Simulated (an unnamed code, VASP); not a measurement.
## Cross-check of GaP between VASP and the unnamed code

One calculation is typed for both programs; each brings its own data sets. How far apart do they land? The cell is taken from a series of runs on this material, whose earlier steps may have relaxed, scaled, displaced or heated it; both programs get it as it stands.

Method: plane waves, with VASP 6.6.1 beside it; PBE, in the unnamed code.

## (1) Set-up

The structure is cubic, space group F-43m (No. 216). The conventional cell has a = 5.596 Å, b = 5.596 Å, c = 5.596 Å, α = 90.00°, β = 90.00°, γ = 90.00°. Nearest to Ga lie 4 P at 2.42 Å. P has 4 Ga at 2.42 Å nearest. Farther neighbours are not listed.

As a file:

```xyz
2
Lattice="0.0000 2.7982 2.7982 2.7982 0.0000 2.7982 2.7982 2.7982 0.0000" Properties=species:S:1:pos:R:3 pbc="T T T"
Ga    0.0000    0.0000    0.0000
P     1.3991    1.3991    1.3991
```

## (2) VASP: zone-centre phonons, PBE

Second derivatives magnify differences that forces hide, and they need a tight electronic threshold.

Lines of VASP's logs that name or quote its potential files are left out.

INCAR reads:

```
SYSTEM = GaP
PREC = Accurate
ENCUT = 500
EDIFF = 1E-08
NELM = 120
ISMEAR = 0
SIGMA = 0.01
LREAL = .FALSE.
ALGO = Normal
GGA = PE
NBANDS = 15
LORBIT = 11
LWAVE = .FALSE.
LCHARG = .FALSE.
ISIF = 2
IBRION = 8
LEPSILON = .TRUE.
LASPH = .TRUE.
GGA_COMPAT = .FALSE.
EFERMI = MIDGAP
KPAR = 2
```

POSCAR reads:

```
GaP
1.0
    0.0000000000      2.7981767070      2.7981767070
    2.7981767070      0.0000000000      2.7981767070
    2.7981767070      2.7981767070      0.0000000000
Ga P
1 1
Direct
    0.0000000000      0.0000000000      0.0000000000
    0.2500000000      0.2500000000      0.2500000000
```

KPOINTS reads:

```
Automatic mesh
0
Gamma
8 8 8
0 0 0
```

PAW data sets: Ga_d and P (PBE family, release 64).

Launch:

```bash
mpirun -np 2 vasp_std
```

Numbers of over 12 decimals in the logs are rounded to 6 here.

The log of the run:

```text
[banner, memory and clock lines left out]
running    2 mpi-ranks, on    1 nodes
 distrk:  each k-point on    1 cores,    2 groups
 distr:  one band on    1 cores,    1 groups

 POSCAR found type information on POSCAR GaP
 POSCAR found :  2 types and       2 ions
 LDA part: xc-table for (Slater+PW92), standard interpolation
 POSCAR, INCAR and KPOINTS ok, starting setup
 FFT: planning ... GRIDC
 FFT: planning ... GRID_SOFT
 FFT: planning ... GRID
 WAVECAR not read
 entering main loop
       N       E                     dE             d eps       ncg     rms          rms(c)
DAV:   1     0.795245717317E+02    0.79525E+02   -0.89268E+03   894   0.164E+03
DAV:   2    -0.307603594704E+01   -0.82601E+02   -0.78751E+02   989   0.307E+02
DAV:   3    -0.923654816636E+01   -0.61605E+01   -0.61366E+01  1101   0.678E+01
DAV:   4    -0.934892085408E+01   -0.11237E+00   -0.11234E+00  1093   0.100E+01
DAV:   5    -0.935097265852E+01   -0.20518E-02   -0.20518E-02  1183   0.113E+00    0.389E+00
DAV:   6    -0.912290522354E+01    0.22807E+00   -0.40077E-01  1340   0.102E+01    0.253E+00
DAV:   7    -0.910175131988E+01    0.21154E-01   -0.83888E-02  1139   0.191E+00    0.105E+00
DAV:   8    -0.910218504255E+01   -0.43372E-03   -0.12536E-02  1053   0.140E+00    0.137E-01
DAV:   9    -0.910259826345E+01   -0.41322E-03   -0.13811E-03  1111   0.562E-01    0.904E-02
DAV:  10    -0.910267716333E+01   -0.78900E-04   -0.11310E-04  1215   0.101E-01    0.476E-02
DAV:  11    -0.910275691737E+01   -0.79754E-04   -0.11791E-04   996   0.972E-02    0.599E-03
DAV:  12    -0.910275639767E+01    0.51969E-06   -0.38474E-06  1104   0.254E-02    0.225E-03
DAV:  13    -0.910275673286E+01   -0.33519E-06   -0.97712E-07  1081   0.880E-03    0.193E-03
DAV:  14    -0.910275676848E+01   -0.35619E-07   -0.51510E-08  1089   0.164E-03    0.147E-03
DAV:  15    -0.910275677025E+01   -0.17699E-08   -0.24301E-09   827   0.522E-04
   1 F= -.91027568E+01 E0= -.91027568E+01  d E =0.000000E+00
 Linear response reoptimize wavefunctions to high precision
DAV:   1    -0.910275676268E+01    0.75670E-08   -0.31355E-09  1093   0.440E-04
DAV:   2    -0.910275676274E+01   -0.56389E-10   -0.20287E-10   596   0.101E-04
 Linear response G [H, r] |phi>, progress :
  Direction:   1
       N       E                     dE             d eps       ncg     rms
RMM:   1    -0.390383494392E+02   -0.39038E+02    0.18756E+02  1029   0.223E+02
RMM:   2    -0.450415219970E+02   -0.60032E+01    0.25582E+01  1818   0.328E+01
RMM:   3    -0.521231149330E+02   -0.70816E+01   -0.16588E+01  1795   0.802E+00
RMM:   4    -0.503115263197E+02    0.18116E+01    0.36375E+00  1873   0.226E+00
RMM:   5    -0.507849812897E+02   -0.47345E+00   -0.95818E-01  1875   0.624E-01
RMM:   6    -0.506751029124E+02    0.10988E+00    0.15212E-01  1903   0.209E-01
RMM:   7    -0.506947727506E+02   -0.19670E-01   -0.43154E-02  1923   0.778E-02
RMM:   8    -0.506899707567E+02    0.48020E-02    0.50574E-03  1955   0.326E-02
RMM:   9    -0.506902856449E+02   -0.31489E-03    0.19504E-03  1935   0.155E-02
RMM:  10    -0.506905042989E+02   -0.21865E-03   -0.23140E-04  1908   0.918E-03
RMM:  11    -0.506900556960E+02    0.44860E-03    0.42612E-03  1726   0.641E-03
RMM:  12    -0.506906283846E+02   -0.57269E-03   -0.14652E-03  1483   0.543E-03
RMM:  13    -0.506899953451E+02    0.63304E-03    0.48652E-03  1291   0.491E-03
RMM:  14    -0.506907047206E+02   -0.70938E-03   -0.22286E-03  1137   0.471E-03
RMM:  15    -0.506908995669E+02   -0.19485E-03   -0.41771E-03  1092   0.457E-03
RMM:  16    -0.506905602892E+02    0.33928E-03   -0.78434E-04  1024   0.452E-03
 Linear response G [H, r] |phi>, progress :
  Direction:   2
       N       E                     dE             d eps       ncg     rms
RMM:   1    -0.385418151527E+02   -0.38542E+02    0.15866E+02  1040   0.223E+02
RMM:   2    -0.461326064282E+02   -0.75908E+01    0.30244E+01  1811   0.319E+01
RMM:   3    -0.536849376502E+02   -0.75523E+01   -0.16588E+01  1769   0.782E+00
RMM:   4    -0.518799959141E+02    0.18049E+01    0.36058E+00  1856   0.241E+00
RMM:   5    -0.523530795716E+02   -0.47308E+00   -0.95605E-01  1852   0.643E-01
RMM:   6    -0.522432599369E+02    0.10982E+00    0.15585E-01  1892   0.207E-01
RMM:   7    -0.522638366846E+02   -0.20577E-01   -0.48459E-02  1908   0.730E-02
RMM:   8    -0.522584456434E+02    0.53910E-02    0.56410E-03  1936   0.305E-02
RMM:   9    -0.522593577912E+02   -0.91215E-03   -0.34433E-03  1924   0.141E-02
RMM:  10    -0.522589156140E+02    0.44218E-03    0.98874E-04  1907   0.799E-03
RMM:  11    -0.522589613449E+02   -0.45731E-04    0.53318E-04  1711   0.532E-03
RMM:  12    -0.522590134046E+02   -0.52060E-04    0.13079E-05  1452   0.429E-03
RMM:  13    -0.522590350112E+02   -0.21607E-04   -0.20305E-04  1219   0.382E-03
RMM:  14    -0.522589481868E+02    0.86824E-04    0.66534E-04  1110   0.364E-03
RMM:  15    -0.522590946427E+02   -0.14646E-03   -0.79939E-04  1051   0.353E-03
[...]
RMM:   5    -0.183505780645E+01   -0.70659E-05   -0.50448E-05  1851   0.420E-02
RMM:   6    -0.183505930433E+01   -0.14979E-05   -0.66741E-06  1854   0.134E-02
RMM:   7    -0.183505952664E+01   -0.22231E-06   -0.75512E-07  1862   0.471E-03
RMM:   8    -0.183505956074E+01   -0.34100E-07   -0.21450E-07  1826   0.167E-03
RMM:   9    -0.183505954752E+01    0.13225E-07    0.72636E-08  1658   0.579E-04
[...]
Linear response to external field, progress :
  Direction:   2
       N       E                     dE             d eps       ncg     rms          rms(c)
RMM:   1    -0.262835435074E+00   -0.26284E+00    0.43765E+00  3137   0.783E+00
RMM:   2    -0.148010670429E+01   -0.12173E+01   -0.86237E-02  5660   0.180E+00    0.163E+00
RMM:   3    -0.145320505273E+01    0.26902E-01   -0.31542E-02  5749   0.103E+00    0.975E-01
RMM:   4    -0.151321470558E+01   -0.60010E-01   -0.30903E-02  5761   0.104E+00    0.187E-01
RMM:   5    -0.153088295213E+01   -0.17668E-01   -0.21083E-03  5904   0.305E-01    0.435E-02
RMM:   6    -0.153740368556E+01   -0.65207E-02   -0.23317E-04  5943   0.107E-01    0.349E-02
RMM:   7    -0.153848388899E+01   -0.10802E-02   -0.79300E-05  5600   0.450E-02    0.365E-03
RMM:   8    -0.153887631610E+01   -0.39243E-03    0.84292E-06  6202   0.155E-02    0.204E-03
RMM:   9    -0.153884122675E+01    0.35089E-04   -0.75512E-08  5781   0.625E-03    0.695E-04
RMM:  10    -0.153885399372E+01   -0.12767E-04    0.22977E-06  6076   0.246E-03    0.357E-04
RMM:  11    -0.153884347166E+01    0.10522E-04   -0.91717E-08  5925   0.110E-03    0.173E-04
RMM:  12    -0.153883954740E+01    0.39243E-05    0.24292E-07  5782   0.423E-04    0.533E-05
RMM:  13    -0.153883907909E+01    0.46832E-06   -0.14681E-07  3783   0.180E-04    0.238E-05
RMM:  14    -0.153883801752E+01    0.10616E-05   -0.16701E-07  2652   0.102E-04    0.832E-06
 change of polarisation eV/A/(eV/A) component  2 :     0.906     2.848     0.366
 dielectric tensor                  component  2 :     3.743    12.760     1.513
 Linear response to external field, progress :
  Direction:   3
       N       E                     dE             d eps       ncg     rms          rms(c)
RMM:   1    -0.264421225561E+00   -0.26442E+00    0.43606E+00  3137   0.784E+00
RMM:   2    -0.148004186154E+01   -0.12156E+01   -0.86333E-02  5656   0.180E+00    0.163E+00
RMM:   3    -0.145320206523E+01    0.26840E-01   -0.31605E-02  5752   0.103E+00    0.975E-01
RMM:   4    -0.151320991934E+01   -0.60008E-01   -0.30868E-02  5753   0.104E+00    0.187E-01
RMM:   5    -0.153088093755E+01   -0.17671E-01   -0.20966E-03  5902   0.305E-01    0.435E-02
RMM:   6    -0.153740174604E+01   -0.65208E-02   -0.22325E-04  5942   0.107E-01    0.348E-02
RMM:   7    -0.153848663747E+01   -0.10849E-02   -0.79499E-05  5602   0.449E-02    0.365E-03
RMM:   8    -0.153887578663E+01   -0.38915E-03    0.89723E-06  6201   0.155E-02    0.204E-03
RMM:   9    -0.153884167470E+01    0.34112E-04   -0.11638E-07  5786   0.623E-03    0.698E-04
RMM:  10    -0.153885405102E+01   -0.12376E-04    0.22074E-06  6061   0.246E-03    0.353E-04
RMM:  11    -0.153884382998E+01    0.10221E-04   -0.64598E-08  5926   0.110E-03    0.177E-04
RMM:  12    -0.153883979588E+01    0.40341E-05    0.28920E-07  5789   0.419E-04    0.521E-05
RMM:  13    -0.153883937951E+01    0.41637E-06   -0.78818E-08  3786   0.181E-04    0.263E-05
RMM:  14    -0.153883833668E+01    0.10428E-05   -0.16413E-07  2662   0.102E-04    0.822E-06
 change of polarisation eV/A/(eV/A) component  3 :     0.729     0.592     2.848
 dielectric tensor                  component  3 :     3.012     2.445    12.760
 Linear response DOF=           2
 Linear response progress:
  Degree of freedom:   1/  2
       N       E                     dE             d eps       ncg     rms          rms(c)
RMM:   1    -0.163980940310E+00   -0.16398E+00    0.68552E-02  3581   0.792E+00
RMM:   2    -0.162991098081E+00    0.98984E-03   -0.26575E-02  5425   0.135E+00    0.494E-02
RMM:   3    -0.163047688699E+00   -0.56591E-04   -0.32765E-03  5707   0.388E-01    0.366E-02
RMM:   4    -0.162810241831E+00    0.23745E-03   -0.11714E-03  5962   0.158E-01    0.116E-02
RMM:   5    -0.162782390067E+00    0.27852E-04    0.51576E-05  6054   0.429E-02    0.476E-03
RMM:   6    -0.162793548120E+00   -0.11158E-04    0.49252E-05  5848   0.164E-02    0.760E-04
RMM:   7    -0.162801268233E+00   -0.77201E-05    0.25747E-05  5944   0.689E-03    0.170E-04
RMM:   8    -0.162802919420E+00   -0.16512E-05    0.13882E-05  6000   0.285E-03    0.546E-05
RMM:   9    -0.162803681785E+00   -0.76236E-06    0.66888E-06  5924   0.123E-03    0.176E-05
RMM:  10    -0.162804117549E+00   -0.43576E-06    0.31109E-06  6060   0.589E-04    0.879E-06
RMM:  11    -0.162804334268E+00   -0.21672E-06    0.13557E-06  6027   0.286E-04    0.518E-06
RMM:  12    -0.162804370922E+00   -0.36654E-07    0.11847E-06  5948   0.154E-04    0.172E-06
RMM:  13    -0.162804435463E+00   -0.64541E-07    0.38332E-07  6122   0.891E-05    0.142E-06
RMM:  14    -0.162804438128E+00   -0.26647E-08    0.35678E-07  5706   0.589E-05    0.855E-07
RMM:  15    -0.162804466940E+00   -0.28812E-07    0.93932E-08  4922   0.459E-05    0.212E-07
RMM:  16    -0.162804461824E+00    0.51158E-08    0.14930E-07  3955   0.389E-05    0.977E-08
 first order change of Fermi-energy  -0.10137E+01
 force on displaced ion       1 direction 1 :  -8.298  -0.000  -0.000
 Born effective charge ion    1 direction 1 :   2.297   0.000   0.000
 Linear response progress:
  Degree of freedom:   2/  2
       N       E                     dE             d eps       ncg     rms          rms(c)
RMM:   1    -0.508411427575E-01   -0.50841E-01    0.82847E-03  6341   0.165E+00
RMM:   2    -0.472752311974E-01    0.35659E-02   -0.50767E-03  5215   0.463E-01    0.111E-01
RMM:   3    -0.473745270190E-01   -0.99296E-04   -0.31417E-04  5699   0.144E-01    0.560E-02
RMM:   4    -0.477031598051E-01   -0.32863E-03   -0.15198E-05  5676   0.576E-02    0.108E-02
RMM:   5    -0.477405058560E-01   -0.37346E-04    0.74514E-06  5989   0.202E-02    0.690E-03
RMM:   6    -0.477242509594E-01    0.16255E-04   -0.24314E-07  5636   0.772E-03    0.365E-03
RMM:   7    -0.477244928467E-01   -0.24189E-06   -0.10155E-06  5865   0.305E-03    0.395E-04
RMM:   8    -0.477222407320E-01    0.22521E-05   -0.78644E-08  5779   0.877E-04    0.184E-04
RMM:   9    -0.477216200996E-01    0.62063E-06    0.53038E-08  5821   0.316E-04    0.459E-05
RMM:  10    -0.477217602649E-01   -0.14017E-06    0.25016E-08  5834   0.118E-04    0.654E-06
RMM:  11    -0.477218178703E-01   -0.57605E-07    0.36546E-10  5784   0.583E-05    0.718E-06
RMM:  12    -0.477218087872E-01    0.90832E-08    0.86794E-10  5996   0.326E-05    0.527E-07
 first order change of Fermi-energy   0.10142E+01
 force on displaced ion       2 direction 1 :  -8.265   0.000   0.000
 Born effective charge ion    2 direction 1 :  -2.444   0.000   0.000
 Born effective charges drift removed
 Linear response finished
```

From OUTCAR (step 2):

```text
ion  position               nearest neighbor table
   1  0.000  0.000  0.000-   2 2.42   2 2.42   2 2.42   2 2.42
   2  0.250  0.250  0.250-   1 2.42   1 2.42   1 2.42   1 2.42

  LATTYP: Found a face centered cubic cell.
 ALAT       =     5.5963534140

 Subroutine GETGRP returns: Found 24 space group operations
 (whereof 24 operations were pure point group operations)

The static configuration has the point symmetry T_d .

 Found     29 irreducible k-points:

   k-points           NKPTS =     29   k-points in BZ     NKDIM =     29   number of bands    NBANDS=     15

   dimension x,y,z NGX =    30 NGY =   30 NGZ =   30
   dimension x,y,z NGXF=    60 NGYF=   60 NGZF=   60

   ENCUT  =  500.0 eV  36.75 Ry    6.06 a.u.   7.21  7.21  7.21*2*pi/ulx,y,z

   NELECT =      18.0000    total number of electrons

 k-points in reciprocal lattice and weights: Automatic mesh
   0.00000000  0.00000000  0.00000000       0.002
   0.12500000  0.00000000  0.00000000       0.016
   0.25000000  0.00000000  0.00000000       0.016
   0.37500000  0.00000000  0.00000000       0.016
   0.50000000  0.00000000  0.00000000       0.008
   0.12500000  0.12500000  0.00000000       0.012
   0.25000000  0.12500000  0.00000000       0.047
   0.37500000  0.12500000  0.00000000       0.047
   0.50000000  0.12500000  0.00000000       0.047
[...]
-0.37500000  0.50000000  0.12500000       0.023
  -0.25000000  0.50000000  0.25000000       0.012

 average (electrostatic) potential at core
       1 -66.0896       2 -84.1358

  Total       -0.9174899     -0.9174899     -0.9174899      0.0000000      0.0000000     -0.0000000
  in kB      -33.5472143    -33.5472143    -33.5472143      0.0000000      0.0000000     -0.0000000
  external PRESSURE =     -33.5472143 kB  Pullay stress =       0.0000000 kB

  energy-cutoff  :      500.00
  volume of cell :       43.82
      direct lattice vectors                 reciprocal lattice vectors
     0.000000000  2.798176707  2.798176707    -0.178687786  0.178687786  0.178687786
     2.798176707  0.000000000  2.798176707     0.178687786 -0.178687786  0.178687786
     2.798176707  2.798176707  0.000000000     0.178687786  0.178687786 -0.178687786

 POSITION                                       TOTAL-FORCE (eV/Angst)
 -----------------------------------------------------------------------------------
      0.00000      0.00000      0.00000         0.000000     -0.000000     -0.000000
      1.39909      1.39909      1.39909        -0.000000      0.000000      0.000000
 -----------------------------------------------------------------------------------
    total drift:                               -0.000000     -0.000000     -0.000000

 MACROSCOPIC STATIC DIELECTRIC TENSOR (including local field effects in DFT)
 ------------------------------------------------------
          12.760321     0.000000    -0.000000
           0.000000    12.760321    -0.000000
          -0.000000     0.000000    12.760321
 ------------------------------------------------------

 PIEZOELECTRIC TENSOR (including local field effects)  for field in x, y, z        (C/m^2)
          XX          YY          ZZ          XY          YZ          ZX
  --------------------------------------------------------------------------------
  x     0.00000     0.00000     0.00000     0.00000    -0.86964     0.00000
  y    -0.00000     0.00000    -0.00000     0.00000     0.00000    -0.86964
  z    -0.00000    -0.00000     0.00000    -0.86964     0.00000     0.00000

 BORN EFFECTIVE CHARGES (including local field effects) (in |e|, cummulative output)
 ---------------------------------------------------------------------------------
 ion    1
    1     2.36687     0.00000     0.00000
    2     0.00000     2.36687     0.00000
    3     0.00000     0.00000     2.36687
 ion    2
    1    -2.36687     0.00000     0.00000
    2     0.00000    -2.36687     0.00000
    3     0.00000     0.00000    -2.36687

 Eigenvectors and eigenvalues of the dynamical matrix
 ----------------------------------------------------

   1 f  =    9.710877 THz    61.015242 2PiTHz  323.920003 cm-1    40.160944 meV
             X         Y         Z           dx          dy          dz
      0.000000  0.000000  0.000000     0.000000    0.555378   -0.000000
      1.399088  1.399088  1.399088    -0.000000   -0.831598    0.000000

   2 f  =    9.710877 THz    61.015242 2PiTHz  323.920003 cm-1    40.160944 meV
             X         Y         Z           dx          dy          dz
      0.000000  0.000000  0.000000    -0.000000   -0.000000   -0.555378
      1.399088  1.399088  1.399088     0.000000    0.000000    0.831598

   3 f  =    9.710877 THz    61.015242 2PiTHz  323.920003 cm-1    40.160944 meV
             X         Y         Z           dx          dy          dz
      0.000000  0.000000  0.000000     0.555378    0.000000   -0.000000
      1.399088  1.399088  1.399088    -0.831598   -0.000000    0.000000

   4 f/i=    0.008923 THz     0.056062 2PiTHz    0.297623 cm-1     0.036900 meV
             X         Y         Z           dx          dy          dz
      0.000000  0.000000  0.000000    -0.617736    0.556739    0.000000
      1.399088  1.399088  1.399088    -0.412551    0.371815    0.000000

   5 f/i=    0.008923 THz     0.056062 2PiTHz    0.297623 cm-1     0.036900 meV
             X         Y         Z           dx          dy          dz
      0.000000  0.000000  0.000000     0.000000    0.000000    0.831598
      1.399088  1.399088  1.399088     0.000000    0.000000    0.555378

   6 f/i=    0.008923 THz     0.056062 2PiTHz    0.297623 cm-1     0.036900 meV
             X         Y         Z           dx          dy          dz
      0.000000  0.000000  0.000000     0.556739    0.617736   -0.000000
      1.399088  1.399088  1.399088     0.371815    0.412551    0.000000

 MACROSCOPIC STATIC DIELECTRIC TENSOR IONIC CONTRIBUTION
 ------------------------------------------------------
           2.793534     0.000000    -0.000000
           0.000000     2.793534    -0.000000
          -0.000000    -0.000000     2.793534
 ------------------------------------------------------

 ELASTIC MODULI CONTR FROM IONIC RELAXATION (kBar)
 Direction    XX          YY          ZZ          XY          YZ          ZX
 --------------------------------------------------------------------------------
 XX          -0.0000      0.0000      0.0000     -0.0000      0.0000     -0.0000
 YY           0.0000     -0.0000     -0.0000     -0.0000     -0.0000     -0.0000
 ZZ           0.0000     -0.0000     -0.0000      0.0000     -0.0000     -0.0000
 XY          -0.0000     -0.0000      0.0000    -92.5344      0.0000      0.0000
 YZ           0.0000     -0.0000     -0.0000      0.0000    -92.5344     -0.0000
 ZX          -0.0000     -0.0000     -0.0000      0.0000     -0.0000    -92.5344
 --------------------------------------------------------------------------------

 PIEZOELECTRIC TENSOR IONIC CONTR  for field in x, y, z        (C/m^2)
          XX          YY          ZZ          XY          YZ          ZX
  --------------------------------------------------------------------------------
  x    -0.00000     0.00000     0.00000     0.00000     0.47841     0.00000
  y     0.00000     0.00000     0.00000     0.00000     0.00000     0.47841
  z     0.00000     0.00000    -0.00000     0.47841    -0.00000    -0.00000
```

## Rerun: too coarse a k mesh for the dielectric tensor

The dielectric tensor of VASP's phonon run in step 2 comes from a 8×8×8 mesh. It converges far more slowly with the k mesh than the energy does, because the transitions with the least energy weigh most and often lie in a small part of the zone. VASP doesn't warn of that, so only denser meshes can show it.

The rerun has a denser mesh (without the modes, to save time). Changes to INCAR:

```diff
-IBRION = 8
-KPAR = 2
+KPAR = 8
```

KPOINTS:

```
Automatic mesh
0
Gamma
24 24 24
0 0 0
```

KPAR shares the k points among the ranks. Before and after:

| run | k mesh | ε∞ xx | Born charge xx of the first Ga (e) | Born charge xx of the first P (e) |
| --- | --- | --- | --- | --- |
| first run | 8×8×8 | 12.760 | 2.367 | -2.367 |
| the same again | 8×8×8 | 12.760 | 2.367 | -2.367 |
| test | 12×12×12 | 11.437 | 2.305 | -2.305 |
| test | 16×16×16 | 11.227 | 2.298 | -2.298 |
| rerun | 24×24×24 | 11.174 | 2.297 | -2.297 |

The last step of the series changes these results by at most 0.054 in ε∞ and 0.001 e, which is about how well the rerun is converged in this setting. The first run was on 2 MPI ranks of Intel Xeon Platinum 8488C (Sapphire Rapids), shared host. The new runs used another build of VASP 6.6.1, on 8 MPI ranks of AMD EPYC (Zen 3) in a virtual machine, shared host.

ε∞ xx goes from 12.760 to 11.174 (-12.4 %), the Born charge xx of the first Ga goes from 2.367 to 2.297 e (-3.0 %) and the Born charge xx of the first P goes from -2.367 to -2.297 e (-3.0 %). These values supersede the first ones. Other numbers and conclusions above still rest on the first settings, and may be off too.

(Continued in part 2 of 2.)

[Lines on the potential files, build, host, timing and source positions are cut from VASP's logs without a mark.]

[Logs are printed without paths, hosts, clocks, repeated set-up lines and the standing remarks that a program may print on its own settings, such as how far it seeks lower states.]

[Hosts, paths, dates, database ids (printed as entryN), source tags and the programs' standing remarks are cut or masked in the printed files.]

[VASP runs that did not converge can be left out without a line of their own.]
